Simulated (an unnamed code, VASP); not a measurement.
# Cross-check of Ge between VASP and the unnamed code, part 2 of 2

Wanted: the spread between two codes on one cell, functional and k mesh. Of the first pair: The cell is a member of a volume series, scaled by 0.955 from a relaxed one, so a pressure remains. Valence electrons are named where the data sets of a main pair hold unlike numbers.

VASP 6.6.1 and the unnamed code.

So far. Step 3 (unnamed code: single point, r2SCAN, volume scaled by 0.955): The run ends at a pressure of 3.87 GPa. Step 5 (unnamed code: single point, r2SCAN): The run ends at a pressure of 0.14 GPa.

## 6. VASP: single point, r2SCAN

Level of this step: r2SCAN; plane waves and PAW (Ge_d) (VASP).

The same cell, functional, mesh and smearing now go to VASP, with its own data sets.

The input, INCAR:

```
SYSTEM = Ge
PREC = Accurate
ENCUT = 470
EDIFF = 1E-06
NELM = 100
ISMEAR = 0
SIGMA = 0.02
LREAL = .FALSE.
ALGO = Normal
METAGGA = R2SCAN
LASPH = .TRUE.
NBANDS = 19
LWAVE = .FALSE.
LCHARG = .FALSE.
KPAR = 4
```

The input, POSCAR:

```
Ge
1.0
    0.0000000000      2.8344773466      2.8344773466
    2.8344773466      0.0000000000      2.8344773466
    2.8344773466      2.8344773466      0.0000000000
Ge
2
Direct
    0.0000000000      0.0000000000      0.0000000000
    0.2500000000      0.2500000000      0.2500000000
```

The input, KPOINTS:

```
Automatic mesh
0
Gamma
7 7 7
0 0 0
```

The input, KPOINTS_OPT:

```
Line mode
6
Line-mode
Reciprocal
  0.00000000   0.00000000   0.00000000
  0.02255605   0.02255605  -0.00000000

  0.00000000   0.00000000   0.00000000
  0.00000000  -0.02255605  -0.02255605

  0.31000000   0.31000000   0.00000000
  0.50000000   0.50000000   0.00000000

  0.00000000   0.31000000   0.31000000
  0.00000000   0.50000000   0.50000000

  0.45000000   0.45000000   0.45000000
  0.50000000   0.50000000   0.50000000

  0.45000000   0.00000000   0.00000000
  0.50000000   0.00000000   0.00000000

  0.42500000   0.42500000   0.00000000
  0.42500000   0.44755605   0.02255605

  0.50000000   0.50000000   0.50000000
  0.48405046   0.51594954   0.50000000
```

PAW data sets: Ge_d (PBE family, release 64).

Command:

```bash
$ mpirun -np 4 vasp_std
```

Numbers of over 12 decimals in the logs are rounded to 6 here.

The program printed:

```text
[banner, memory and clock lines left out]
running    4 mpi-ranks, on    1 nodes
[...]
[... a notice as in an earlier step ...]

 LDA part: xc-table for (None), standard interpolation
 POSCAR, INCAR and KPOINTS ok, starting setup
[...]
entering main loop
       N       E                     dE             d eps       ncg     rms          rms(c)
DAV:   1     0.150083642129E+03    0.15008E+03   -0.14685E+04   796   0.390E+03
DAV:   2    -0.694340027479E+01   -0.15703E+03   -0.15333E+03   763   0.553E+02
DAV:   3    -0.296792144400E+02   -0.22736E+02   -0.22510E+02   844   0.148E+02
DAV:   4    -0.304071977823E+02   -0.72798E+00   -0.72692E+00   857   0.303E+01
[...]
DAV:  12    -0.277235383398E+02   -0.49911E-05   -0.27074E-05   955   0.919E-02    0.346E-03
DAV:  13    -0.277235409545E+02   -0.26147E-05   -0.26834E-06   660   0.317E-02    0.185E-03
DAV:  14    -0.277235405939E+02    0.36060E-06   -0.10280E-06   404   0.184E-02
   1 F= -.27723541E+02 E0= -.27723541E+02  d E =-.858889E-21
 Start KPOINTS_OPT (optional k-point list driver)
k-point batch [1-20\48]
       N       E                     dE             ncg
DAV:   1    -0.455267676731E+04   -0.11894E+05      793
DAV:   2    -0.770561112526E+04   -0.31529E+04      760
DAV:   3    -0.816789799183E+04   -0.46229E+03      865
DAV:   4    -0.818393050321E+04   -0.16033E+02      826
DAV:   5    -0.818420457672E+04   -0.27407E+00      802
DAV:   6    -0.818421313845E+04   -0.85617E-02      842
DAV:   7    -0.818421356012E+04   -0.42166E-03      933
DAV:   8    -0.818421357070E+04   -0.10589E-04      687
DAV:   9    -0.818421357119E+04   -0.48130E-06      428
[...]
k-point batch [41-48\48]
       N       E                     dE             ncg
DAV:   1     0.825577798681E+04   -0.86987E+04      315
DAV:   2     0.700607389615E+04   -0.12497E+04      312
DAV:   3     0.682934359518E+04   -0.17673E+03      328
DAV:   4     0.682383555139E+04   -0.55080E+01      346
DAV:   5     0.682373304571E+04   -0.10251E+00      340
DAV:   6     0.682372986087E+04   -0.31848E-02      346
DAV:   7     0.682372970548E+04   -0.15538E-03      386
DAV:   8     0.682372970006E+04   -0.54237E-05      322
DAV:   9     0.682372969981E+04   -0.25127E-06      215
```

From OUTCAR (step 6):

```text
  Total       -0.0188332     -0.0188332     -0.0188332     -0.0000000      0.0000000      0.0000000
  in kB       -0.6624991     -0.6624991     -0.6624991     -0.0000000      0.0000000      0.0000000
  external PRESSURE =      -0.6624991 kB  Pullay stress =       0.0000000 kB

 POSITION                                       TOTAL-FORCE (eV/Angst)
 -----------------------------------------------------------------------------------
      0.00000      0.00000      0.00000        -0.000000     -0.000000     -0.000000
      1.41724      1.41724      1.41724         0.000000      0.000000      0.000000
 -----------------------------------------------------------------------------------
    total drift:                                0.000000      0.000000      0.000000

  FREE ENERGIE OF THE ION-ELECTRON SYSTEM (eV)
  ---------------------------------------------------
  free  energy   TOTEN  =       -27.7235405939 eV

  energy  without entropy=      -27.7235405939  energy(sigma->0) =      -27.72354059

[... 1 part as in an earlier step ...]

[... 2 further parts left out ...]
[key lines of the parts left out:]
E-fermi :   4.8717
```

The run ends at a pressure of -0.07 GPa.

## 7. Comparison

Compared:

| quantity | unnamed code | VASP | difference |
| --- | --- | --- | --- |
| pressure (GPa) | 0.14 | -0.07 | +0.21 |
| pressure without the unnamed code's Pulay correction (GPa) | 0.09 | -0.07 | +0.16 |
| gap as sampled (VASP's with further points off the mesh) (eV) | 0.387 | 0.347 | +0.040 |

The unnamed code's pressure holds a Pulay correction of 0.05 GPa; VASP's holds none.

## 8. VASP: single point, r2SCAN, volume scaled by 1.015

With cell and atoms fixed, the geometry can't cause a difference; cores, projectors, grids and the points listed under the comparison can. The cell compared in this pair holds 46.23 Å³, against 45.55 Å³ for the pair before.

INCAR is that of step 6.

The input, POSCAR:

```
Ge
1.0
    0.0000000000      2.8485794561      2.8485794561
    2.8485794561      0.0000000000      2.8485794561
    2.8485794561      2.8485794561      0.0000000000
Ge
2
Direct
    0.0000000000      0.0000000000      0.0000000000
    0.2500000000      0.2500000000      0.2500000000
```

KPOINTS is that of step 6.

KPOINTS_OPT: that of step 6 with these lines changed.

```diff
@@ -5,6 +5,6 @@
   0.00000000   0.00000000   0.00000000
-  0.02255605   0.02255605  -0.00000000
+  0.02266828   0.02266828   0.00000000
 
   0.00000000   0.00000000   0.00000000
-  0.00000000  -0.02255605  -0.02255605
+  0.00000000  -0.02266828  -0.02266828
 
@@ -23,5 +23,5 @@
   0.42500000   0.42500000   0.00000000
-  0.42500000   0.44755605   0.02255605
+  0.42500000   0.44766828   0.02266828
 
   0.50000000   0.50000000   0.50000000
-  0.48405046   0.51594954   0.50000000
+  0.48397111   0.51602889   0.50000000
```

Command:

```bash
$ mpirun -np 4 vasp_std
```

The program printed:

```text
[... set-up lines as in an earlier step ...]
 entering main loop
       N       E                     dE             d eps       ncg     rms          rms(c)
DAV:   1     0.152011495989E+03    0.15201E+03   -0.14546E+04   798   0.383E+03
DAV:   2    -0.745996170262E+01   -0.15947E+03   -0.15626E+03   768   0.561E+02
DAV:   3    -0.297153555907E+02   -0.22255E+02   -0.22063E+02   838   0.146E+02
DAV:   4    -0.304088289971E+02   -0.69347E+00   -0.69279E+00   844   0.300E+01
[...]
DAV:  12    -0.277223979146E+02   -0.47510E-05   -0.24416E-05   952   0.856E-02    0.328E-03
DAV:  13    -0.277224005015E+02   -0.25869E-05   -0.29517E-06   653   0.346E-02    0.135E-03
DAV:  14    -0.277224002179E+02    0.28359E-06   -0.70863E-07   404   0.132E-02
   1 F= -.27722400E+02 E0= -.27722400E+02  d E =-.252647E-13
 Start KPOINTS_OPT (optional k-point list driver)
k-point batch [1-20\48]
       N       E                     dE             ncg
DAV:   1    -0.458106662154E+04   -0.11757E+05      788
DAV:   2    -0.777412532392E+04   -0.31931E+04      760
DAV:   3    -0.823722888489E+04   -0.46310E+03      847
DAV:   4    -0.825336225249E+04   -0.16133E+02      814
DAV:   5    -0.825365173850E+04   -0.28949E+00      817
DAV:   6    -0.825366086185E+04   -0.91234E-02      822
DAV:   7    -0.825366132470E+04   -0.46285E-03      966
DAV:   8    -0.825366133362E+04   -0.89130E-05      651
DAV:   9    -0.825366133407E+04   -0.45439E-06      416
[...]
k-point batch [41-48\48]
       N       E                     dE             ncg
DAV:   1     0.819450635643E+04   -0.87170E+04      313
DAV:   2     0.691323309008E+04   -0.12813E+04      304
DAV:   3     0.673163886828E+04   -0.18159E+03      328
DAV:   4     0.672602225599E+04   -0.56166E+01      349
DAV:   5     0.672591931285E+04   -0.10294E+00      340
DAV:   6     0.672591599474E+04   -0.33181E-02      352
DAV:   7     0.672591582613E+04   -0.16861E-03      391
DAV:   8     0.672591582078E+04   -0.53527E-05      304
DAV:   9     0.672591582050E+04   -0.27374E-06      223
```

From OUTCAR (step 8):

```text
  Total       -0.3193674     -0.3193674     -0.3193674      0.0000000      0.0000000     -0.0000000
  in kB      -11.0684329    -11.0684329    -11.0684329      0.0000000      0.0000000     -0.0000000
  external PRESSURE =     -11.0684329 kB  Pullay stress =       0.0000000 kB

 POSITION                                       TOTAL-FORCE (eV/Angst)
 -----------------------------------------------------------------------------------
      0.00000      0.00000      0.00000         0.000000      0.000000      0.000000
      1.42429      1.42429      1.42429        -0.000000     -0.000000     -0.000000
 -----------------------------------------------------------------------------------
    total drift:                                0.000000      0.000000      0.000000

  FREE ENERGIE OF THE ION-ELECTRON SYSTEM (eV)
  ---------------------------------------------------
  free  energy   TOTEN  =       -27.7224002179 eV

  energy  without entropy=      -27.7224002179  energy(sigma->0) =      -27.72240022

[... 1 part as in an earlier step ...]

[... 2 further parts left out ...]
[key lines of the parts left out:]
E-fermi :   4.7151
```

The run ends at a pressure of -1.11 GPa.

## 9. The unnamed code: single point, r2SCAN, volume scaled by 1.015

The same cell, functional, mesh and smearing now go to the unnamed code, which takes its cutoff from its data sets.

The cell is a member of a volume series, scaled by 1.015 from a relaxed one, so a pressure remains.

The input, input.yaml:

```yaml
crystal:
  lattice:
    - [0.0, 2.8485794561, 2.8485794561]
    - [2.8485794561, 0.0, 2.8485794561]
    - [2.8485794561, 2.8485794561, 0.0]
  atoms:
    - { symbol: Ge, position: [0.0, 0.0, 0.0] }
    - { symbol: Ge, position: [0.25, 0.25, 0.25] }
hamiltonian:
  xc: r2scan
  pseudopotentials: { kind: paw }
kpoints:
  mp_grid: { grid: [7, 7, 7] }
scf:
  occupations: { method: gaussian, width: 0.02 }
  n_extra_bands: 4
output:
  forces: true
  stress: true
  eigenvalues: true
  write_density: true
  write_potential: true
  elf: true
  volumetric_format: npy
```

Command:

```bash
$ dft run input.yaml --threads 2 --pin off --max-ram 4608MiB --backend cpu --events-out ev --progress --plain --runs-dir out
```

The program printed:

```text
[...]
Crystal: 2 atoms, lattice volume = 46.229 Å³
Basis set: ecut = 500 eV, 1211 PW (Γ), exchange–correlation on 120×120×120 points (64 copies of the dense FFT grid, shifted against one another)
Bands: 18, of which v1, the nominal top of the filled ones, is band 14 counted from 1 (13 counted from 0)
Symmetry: 48 space group operations
[...]
k-points: 20 of 343
[...]
--- Band table (eV; the first three rows and the last of 20) ---
  k-point 0: bands = [... 10 lower, -5.0299, 8.1071, 8.1071, 8.1071, 8.3498, 10.8239, 10.8239, 10.8239]
  k-point 1: bands = [... 10 lower, -4.7745, 5.3880, 7.6840, 7.6840, 9.3170, 11.3927, 11.3927, 12.1247]
  k-point 2: bands = [... 10 lower, -4.0456, 2.6731, 7.0622, 7.0622, 8.8681, 12.0499, 12.0499, 14.7556]
  k-point 19: bands = [... 10 lower, -1.4995, -0.3713, 3.7790, 4.8454, 11.0079, 13.3229, 13.8549, 14.0032]
[key lines of the parts left out:]
SCF converged after 6 iterations
Free energy (F): -8605.794226 eV
Fermi energy:    8.229359 eV
P = ⅓ Tr σ = -0.9037 GPa (-9.037 kbar)
```

The job ended after 3 s (2 threads of Arm Neoverse N1, shared host; peak memory 0.4 GiB).

The run ends at a pressure of -0.90 GPa.

## 10. Differences

Both answers:

| quantity | unnamed code | VASP | difference |
| --- | --- | --- | --- |
| pressure (GPa) | -0.90 | -1.11 | +0.20 |
| pressure without the unnamed code's Pulay correction (GPa) | -0.95 | -1.11 | +0.15 |
| gap as sampled (VASP's with further points off the mesh) (eV) | 0.243 | 0.205 | +0.038 |

The unnamed code's pressure holds a Pulay correction of 0.05 GPa; VASP's holds none.

## 11. Outcome

| Property | Result |
| --- | --- |
| difference in gap as sampled (VASP's with further points off the mesh) (single point, r2SCAN, volume scaled by 0.955) | 0.068 eV |
| difference in gap as sampled (VASP's with further points off the mesh) (single point, r2SCAN) | 0.040 eV |
| difference in gap as sampled (VASP's with further points off the mesh) (single point, r2SCAN, volume scaled by 1.015) | 0.038 eV |

What this shows: The difference in gap as sampled (VASP's with further points off the mesh) is 0.068 eV (single point, r2SCAN, volume scaled by 0.955), within the 0.08 eV picked in this series as the mark of a large difference. 3 further pairs of this series are not shown here. How closely two codes agree says nothing of how well the functional describes the real material.

## Rerun: two gaps read on unlike k points

The run discussed here is shown in an earlier part, not in this one.

Besides its 7×7×7 mesh, VASP's single point of Ge at r2SCAN with a volume of 21.75 Å³ an atom was given 48 more k points in KPOINTS_OPT, and its gap of 0.579 eV was read over all of them. It found its conduction bottom at (0.5, 0.5, 0.5), off the mesh. The unnamed code's gap is read on the mesh alone, so a comparison of the two mixes the programs' difference with one of sampling.

Below, "first run" is VASP's single point of Ge at r2SCAN with a volume of 21.75 Å³ an atom, whose input and log are not printed here. The rerun leaves KPOINTS_OPT out, so that both programs see the same points.

Started by `mpirun -np 4 vasp_std`, the last run ends with:

```text
DAV:  12    -0.276974100985E+02   -0.53146E-05   -0.25661E-05   918   0.870E-02    0.372E-03
DAV:  13    -0.276974119569E+02   -0.18584E-05   -0.28481E-06   674   0.345E-02    0.200E-03
DAV:  14    -0.276974115692E+02    0.38768E-06   -0.12457E-06   395   0.208E-02
   1 F= -.27697412E+02 E0= -.27697412E+02  d E =-.327773E-30
```

The runs side by side:

| run | k mesh | extra k points | gap (eV) |
| --- | --- | --- | --- |
| first run | 7×7×7 | 48 | 0.579 |
| the same again | 7×7×7 | 48 | 0.579 |
| rerun | 7×7×7 | 0 | 0.623 |

The first run was on 4 MPI ranks of AMD EPYC 7R43 (Zen 3), shared host. The later ones used another build of VASP 6.6.1, on AMD EPYC (Zen 3 and Zen 4) in virtual machines on shared hosts, so their times compare only roughly.

On the mesh alone VASP's gap is 0.623 eV. The first run's 0.579 eV is the better estimate of the gap itself, since it saw more of the zone, but only the rerun's can be set beside the unnamed code's (differences are the unnamed code less VASP):

| gap (eV) | unnamed code | VASP, first | VASP, rerun | difference, first | difference, rerun |
| --- | --- | --- | --- | --- | --- |
| r2SCAN single point (log not printed here) | 0.647 | 0.579 | 0.623 | +0.068 | +0.025 |

For this pair, the last column replaces the difference in the gap given above, and any verdict drawn from it.

[Lines on the potential files, build, host, timing and source positions are cut from VASP's logs without a mark.]

[Logs are printed without paths, hosts, clocks, repeated set-up lines and the standing remarks that a program may print on its own settings, such as how far it seeks lower states.]

[Hosts, paths, dates, database ids (printed as entryN), source tags and the programs' standing remarks are cut or masked in the printed files.]

[VASP runs that did not converge can be left out without a line of their own.]
